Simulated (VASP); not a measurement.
# MgZnO4 (P4/mmm) in VASP: notebook

MgZnO4 is run at these levels: PBE; tasks: single point.

Everything below comes from runs of VASP 6.6.1. Logs are shortened: lines on timing, memory, paths and dates and some standing lists are left out, and cuts for length are marked.

## 1. The cell of the first run

Symmetry: P4/mmm, No. 123, tetragonal system. The conventional cell has a = 2.892 Å, b = 2.892 Å, c = 9.115 Å, α = 90.00°, β = 90.00°, γ = 90.00°. Within 2.9 Å of Mg (site symmetry 4/mmm) lie 8 O at 2.19 Å and 4 Mg at 2.89 Å. Zn (site symmetry 4/mmm) has 8 O at 2.20 Å and 4 Zn at 2.89 Å within 2.9 Å. O (site symmetry 4mm) has 1 O at 1.61 Å within 2.1 Å. O (site symmetry 4mm) has 1 O at 1.56 Å within 2.1 Å.

The cell was built from a structure type or drawn by symmetry, and may not be a known phase.

## 2. Single point, PBE

INCAR reads:

```
SYSTEM = MgZnO4
  ALGO = Normal
  EDIFF = 1E-6
  ENCUT = 600
  GGA = PE
  GGA_COMPAT = .False.
  ISIF = 2
  ISMEAR = 0
  LASPH = .True.
  LCHARG = .False.
  LREAL = .False.
  LWAVE = .False.
  NBANDS = 32
  NELM = 120
  PREC = Accurate
  SIGMA = 0.02
```

KPOINTS reads:

```
k-points
0
Gamma
  10 10 4
  0 0 0
```

POSCAR reads:

```
MgZnO4
1.0
    2.8917536723      0.0000000000      0.0000000000
    0.0000000000      2.8917536723      0.0000000000
    0.0000000000      0.0000000000      9.1151476584
Mg Zn O
1 1 4
Direct
    0.0000000000      0.0000000000      0.0000000000
    0.5000000000      0.5000000000      0.5000000000
    0.0000000000      0.0000000000      0.5881128035
    0.5000000000      0.5000000000      0.0856131686
    0.5000000000      0.5000000000      0.9143868314
    0.0000000000      0.0000000000      0.4118871965
```

Potentials or basis: VASP PAW PBE potentials, release 64 (Mg_sv, Zn, O).

Started as:

```console
> cat potpaw_PBE.64/Mg_sv/POTCAR potpaw_PBE.64/Zn/POTCAR potpaw_PBE.64/O/POTCAR > POTCAR
> mpirun -np 1 vasp_std > vasp.out
```

OUTCAR:

```text
SYSTEM = MgZnO4
   EDIFF = 1E-6
   ENCUT = 600
   GGA = PE
   ISIF = 2
   ISMEAR = 0
   LASPH = .True.
   LREAL = .False.
   NELM = 120
   PREC = Accurate

 ion  position               nearest neighbor table
   1  0.000  0.000  0.000-
   2  0.500  0.500  0.500-   3 2.20   6 2.20   3 2.20   6 2.20   3 2.20   6 2.20   3 2.20   6 2.20

   3  0.000  0.000  0.588-   6 1.61   2 2.20   2 2.20   2 2.20   2 2.20
   4  0.500  0.500  0.086-   5 1.56
   5  0.500  0.500  0.914-   4 1.56
   6  0.000  0.000  0.412-   3 1.61   2 2.20   2 2.20   2 2.20   2 2.20

  LATTYP: Found a simple tetragonal cell.
 ALAT       =     2.8917536723
 C/A-ratio  =     3.1521176045

  Lattice vectors:

 A1 = (   2.8917536723,   0.0000000000,   0.0000000000)
 A2 = (   0.0000000000,   2.8917536723,   0.0000000000)
 A3 = (   0.0000000000,   0.0000000000,   9.1151476584)

Analysis of symmetry for initial positions (statically):
=====================================================================
 Subroutine PRICEL returns:
 Original cell was already a primitive cell.

 Routine SETGRP: Setting up the symmetry group for a
 simple tetragonal supercell.

 Subroutine GETGRP returns: Found 16 space group operations
 (whereof 16 operations were pure point group operations)
 out of a pool of 16 trial point group operations.

The static configuration has the point symmetry D_4h.

Analysis of symmetry for dynamics (positions and initial velocities):
=====================================================================
 Subroutine PRICEL returns:
 Original cell was already a primitive cell.

 Routine SETGRP: Setting up the symmetry group for a
 simple tetragonal supercell.

 Subroutine GETGRP returns: Found 16 space group operations
 (whereof 16 operations were pure point group operations)
 out of a pool of 16 trial point group operations.

The dynamic configuration has the point symmetry D_4h.

 Subroutine INISYM returns: Found 16 space group operations
 (whereof 16 operations are pure point group operations),
 and found     1 'primitive' translations

----------------------------------------------------------------------------------------

                                     Primitive cell

  volume of cell :      76.2230

  direct lattice vectors                    reciprocal lattice vectors
     2.891753672  0.000000000  0.000000000     0.345810921  0.000000000  0.000000000
     0.000000000  2.891753672  0.000000000     0.000000000  0.345810921  0.000000000
     0.000000000  0.000000000  9.115147658     0.000000000  0.000000000  0.109707493

  length of vectors
     2.891753672  2.891753672  9.115147658     0.345810921  0.345810921  0.109707493

  position of ions in fractional coordinates (direct lattice)
     0.000000000  0.000000000  0.000000000
     0.500000000  0.500000000  0.500000000
     0.000000000  0.000000000  0.588112804
     0.500000000  0.500000000  0.085613169
     0.500000000  0.500000000  0.914386831
     0.000000000  0.000000000  0.411887196

  ion indices of the primitive-cell ions
   primitive index   ion index
                 1           1
                 2           2
                 3           3
                 4           4
                 5           5
                 6           6

----------------------------------------------------------------------------------------

 KPOINTS: k-points

Automatic generation of k-mesh.
 Grid dimensions read from file:
 generate k-points for:   10   10    4

 Generating k-lattice:

  Cartesian coordinates                     Fractional coordinates (reciprocal lattice)
     0.034581092  0.000000000  0.000000000     0.100000000  0.000000000  0.000000000
     0.000000000  0.034581092  0.000000000     0.000000000  0.100000000  0.000000000
     0.000000000  0.000000000  0.027426873     0.000000000  0.000000000  0.250000000

  Length of vectors
     0.034581092  0.034581092  0.027426873

  Shift w.r.t. Gamma in fractional coordinates (k-lattice)
     0.000000000  0.000000000  0.000000000

 Subroutine IBZKPT returns following result:
 ===========================================

 Found     63 irreducible k-points:

 Following reciprocal coordinates:
            Coordinates               Weight
  0.000000  0.000000  0.000000      1.000000
  0.100000  0.000000  0.000000      4.000000
  0.200000  0.000000  0.000000      4.000000
  0.300000  0.000000  0.000000      4.000000
  0.400000  0.000000  0.000000      4.000000
  0.500000  0.000000  0.000000      2.000000
[... 16 lines left out ...]
  0.100000  0.000000  0.250000      8.000000
  0.200000  0.000000  0.250000      8.000000
 [... further k-points ...]
   k-points           NKPTS =     63   k-points in BZ     NKDIM =     63   number of bands    NBANDS=     32
   number of dos      NEDOS =    301   number of ions     NIONS =      6
   total plane-waves  NPLWV =  46080
   dimension x,y,z NGX =    24 NGY =   24 NGZ =   80
   dimension x,y,z NGXF=    48 NGYF=   48 NGZF=  160
   ions per type =               1   1   4
   NGX,Y,Z   is equivalent  to a cutoff of  13.80, 13.80, 14.59 a.u.
   NGXF,Y,Z  is equivalent  to a cutoff of  27.60, 27.60, 29.18 a.u.
 SYSTEM =  MgZnO4
   PREC   = accura    normal or accurate (medium, high low for compatibility)
   ISTART =      0    job   : 0-new  1-cont  2-samecut
   ICHARG =      2    charge: 1-file 2-atom 10-const
   ISPIN  =      1    spin polarized calculation?
   LNONCOLLINEAR =      F non collinear calculations
   LSORBIT =      F    spin-orbit coupling
   LASPH  =      T    aspherical Exc in radial PAW
   ENCUT  =  600.0 eV  44.10 Ry    6.64 a.u.   5.78  5.78 18.21*2*pi/ulx,y,z
   NELM   =    120;   NELMIN=  2; NELMDL= -5     # of ELM steps
   EDIFF  = 0.1E-05   stopping-criterion for ELM
   LREAL  =      F    real-space projection
   EDIFFG = 0.1E-04   stopping-criterion for IOM
   NSW    =      0    number of steps for IOM
   IBRION =     -1    ionic relax: 0-MD 1-quasi-New 2-CG
   NFREE  =      0    steps in history (QN), initial steepest desc. (CG)
   ISIF   =      2    stress and relaxation
   ISYM   =      2    0-nonsym 1-usesym 2-fastsym
   POTIM  = 0.5000    time-step for ionic-motion
   TEBEG  =    0.0;   TEEND  =   0.0 temperature during run
   PSTRESS=    0.0 pullay stress
   NELECT =      46.0000    total number of electrons
   NUPDOWN=      -1.0000    fix difference up-down
   EMIN   =  10.00;   EMAX   =-10.00  energy-range for DOS
   EFERMI =   0.00;   METHOD = LEGACY
   ISMEAR =     0;   SIGMA  =   0.02  broadening in eV -4-tet -1-fermi 0-gaus
   EFERMI_NEDOS =   21; number of points for ismear=-14 and -15
   IALGO  =     38    algorithm
   IMIX   =      4    mixing-type and parameters
     AMIX     =   0.40;   BMIX     =  1.00
     AMIX_MAG =   1.60;   BMIX_MAG =  1.00
  volume/ion in A,a.u.               =      12.70        85.73
  Fermi-wavevector in a.u.,A,eV,Ry     =   1.383456  2.614353 26.040876  1.913950
  Thomas-Fermi vector in A             =   2.508052
   LORBIT       =      0    0 simple, 1 ext, 2 COOP (PROOUT), +10 PAW based schemes
   GGA     = PE    functional components
   LHFCALC =     F    Hartree Fock is set to
   AEXX    =    0.0000 exact exchange contribution
   IVDW    =     0    specifies the selected vdW correction
   LEPSILON=     F    determine dielectric tensor
   LRPA    =     F    only Hartree local field effects (RPA)
 non-spin polarized calculation
 Gauss-broadening in eV      SIGMA  =   0.02
  energy-cutoff  :      600.00
  volume of cell :       76.22
 maximum number of plane-waves:      2576
 NGX is ok and might be reduce to    24
   NGX = 11   NGY = 11   NGZ = 37

 number of electron      45.9999989 magnetization

 Free energy of the ion-electron system (eV)
  ---------------------------------------------------
  ext. energy  EPLUGINS =         0.00000000
  ---------------------------------------------------
  free energy    TOTEN  =       -27.28182893 eV

  energy without entropy =      -27.28182893  energy(sigma->0) =      -27.28182893

 E-fermi :   1.0747     XC(G=0):  -9.4551

 val. band max:        0.9478836204   @ k =   0.5000   0.0000   0.0000
 cond. band min:       1.8298695011   @ k =   0.0000   0.0000   0.5000
 fundamental gap:      0.8819858808
 Fermi energy:         1.0746848805

 k-point     1 :       0.0000    0.0000    0.0000
  band No.  band energies     occupation
      1     -73.5192      2.00000
      2     -40.2787      2.00000
      3     -40.2638      2.00000
      4     -40.2638      2.00000
      5     -20.5242      2.00000
      6     -20.3332      2.00000
[... 24 lines left out ...]
     31      11.1149      0.00000
     32      14.0681      0.00000

 k-point     2 :       0.1000    0.0000    0.0000
  band No.  band energies     occupation
      1     -73.5187      2.00000
      2     -40.2781      2.00000
      3     -40.2697      2.00000
      4     -40.2632      2.00000
      5     -20.4723      2.00000
      6     -20.2888      2.00000
[... 24 lines left out ...]
     31      11.3558      0.00000
     32      13.7349      0.00000

 k-point     3 :       0.2000    0.0000    0.0000
  band No.  band energies     occupation
      1     -73.5177      2.00000
      2     -40.2850      2.00000
      3     -40.2765      2.00000
      4     -40.2616      2.00000
      5     -20.3321      2.00000
      6     -20.1697      2.00000
[... 24 lines left out ...]
     31      11.8908      0.00000
     32      12.7250      0.00000

 k-point     4 :       0.3000    0.0000    0.0000
  band No.  band energies     occupation
      1     -73.5164      2.00000
      2     -40.3039      2.00000
      3     -40.2746      2.00000
      4     -40.2596      2.00000
      5     -20.1495      2.00000
      6     -20.0171      2.00000
[... 654 lines left out ...]
     31      11.2215      0.00000
     32      14.0562      0.00000

 k-point    23 :       0.1000    0.0000    0.2500
  band No.  band energies     occupation
      1     -73.5187      2.00000
      2     -40.2781      2.00000
      3     -40.2697      2.00000
      4     -40.2632      2.00000
      5     -20.4715      2.00000
      6     -20.2896      2.00000
[... 24 lines left out ...]
     31      11.3871      0.00000
     32      13.7248      0.00000

 k-point    24 :       0.2000    0.0000    0.2500
  band No.  band energies     occupation
      1     -73.5177      2.00000
      2     -40.2850      2.00000
      3     -40.2765      2.00000
      4     -40.2616      2.00000
      5     -20.3314      2.00000
      6     -20.1705      2.00000
[... 24 lines left out ...]
     31      11.9630      0.00000
     32      12.7156      0.00000

 [... further k-points ...]
[... 5 lines left out ...]
  --------------------------------------------------------------------------------------
  -------------------------------------------------------------------------------------
  Total        0.1691832      0.1691832      0.2427809      0.0000000      0.0000000      0.0000000
  in kB        3.5561628      3.5561628      5.1031556      0.0000000      0.0000000      0.0000000
  external PRESSURE =       4.0718271 kB  Pullay stress =       0.0000000 kB

 VOLUME and BASIS-vectors are now :
 -----------------------------------------------------------------------------
  energy-cutoff  :      600.00
  volume of cell :       76.22
      direct lattice vectors                 reciprocal lattice vectors
     2.891753672  0.000000000  0.000000000     0.345810921  0.000000000  0.000000000
     0.000000000  2.891753672  0.000000000     0.000000000  0.345810921  0.000000000
     0.000000000  0.000000000  9.115147658     0.000000000  0.000000000  0.109707493

 POSITION                                       TOTAL-FORCE (eV/Angst)
 -----------------------------------------------------------------------------------
      0.00000      0.00000      0.00000        -0.000000      0.000000     -0.000000
      1.44588      1.44588      4.55757        -0.000000      0.000000     -0.000000
      0.00000      0.00000      5.36074        -0.000000      0.000000      0.128069
      1.44588      1.44588      0.78038         0.000000      0.000000      0.132368
      1.44588      1.44588      8.33477         0.000000     -0.000000     -0.132368
      0.00000      0.00000      3.75441        -0.000000      0.000000     -0.128069
 -----------------------------------------------------------------------------------
    total drift:                                0.000000     -0.000000      0.000000

  FREE ENERGIE OF THE ION-ELECTRON SYSTEM (eV)
  ---------------------------------------------------
  free  energy   TOTEN  =       -27.2818289256 eV

  energy  without entropy=      -27.2818289256  energy(sigma->0) =      -27.28182893
```

It took 4 min on 1 thread of AMD EPYC 7R43 (Zen 3), shared host; peak memory 0.26 GiB.

What came out:

- Free energy: -27.2818 eV
- Pressure: 0.4 GPa
- Largest force: 0.132 eV/Å
- Band gap on the k mesh: 0.88 eV (least direct gap 1.15 eV)

Forces on the atoms (eV/Å):
```
Mg   0.000  0.000  0.000
Zn   0.000  0.000  0.000
O    0.000  0.000  0.128
O    0.000  0.000  0.132
O    0.000  0.000 -0.132
O    0.000  0.000 -0.128
```

Levels at points of the mesh, in eV from the valence-band top:
| k point | band 21 | band 22 | band 23 | band 24 | band 25 | band 26 |
| --- | --- | --- | --- | --- | --- | --- |
| (0.00, 0.00, 0.00) | -0.30 | -0.23 | -0.23 | 0.96 | 1.41 | 3.26 |
| (0.50, 0.00, 0.00) | -1.80 | -0.49 | 0.00 | 2.43 | 3.32 | 6.96 |
| (0.50, 0.50, 0.00) | -1.87 | -1.07 | -1.07 | 2.65 | 3.01 | 3.59 |
| (0.00, 0.00, 0.50) | -0.27 | -0.27 | -0.27 | 0.88 | 1.85 | 2.86 |
| (0.50, 0.00, 0.50) | -1.80 | -0.49 | 0.00 | 2.39 | 3.30 | 6.98 |
| (0.50, 0.50, 0.50) | -1.86 | -1.08 | -1.08 | 2.64 | 2.88 | 3.76 |

Caveat: the cutoff is under 1.25 times the usual one of these potentials, so pressure, stress and relaxed cells hold a basis-set (Pulay) error.

(Continued in part 2 of 2.)

A closer look at the VASP input:

A setting needs another look in one of the VASP runs behind these results (MgZnO4, PBE, 10×10×4 mesh, Mg_sv). ENCUT = 600 eV leaves little margin over the default cutoff (ENMAX) of the Mg_sv potential. An incomplete basis shows most in the stress, where it acts as a false pressure (Pulay stress), and so also in a relaxed cell. The usual choice for stresses is about 1.3 times the largest ENMAX.

So the calculation was run again with this line in the INCAR, all else as before:

```
ENCUT = 650
```

|  | first run | second run |
| --- | --- | --- |
| pressure (GPa) | 0.41 | 0.28 |
| gap on the k mesh (eV) | 0.88 | 0.88 |
| largest force on an atom (eV/Å) | 0.132 | 0.126 |

Here the changes are small in absolute terms, which could only be known by checking.

Both runs used VASP 6.6.1, the later one in a build with local bug fixes that don't change this comparison. The second took 139 s on one core of an Intel Xeon 6975P-C, on a shared host.
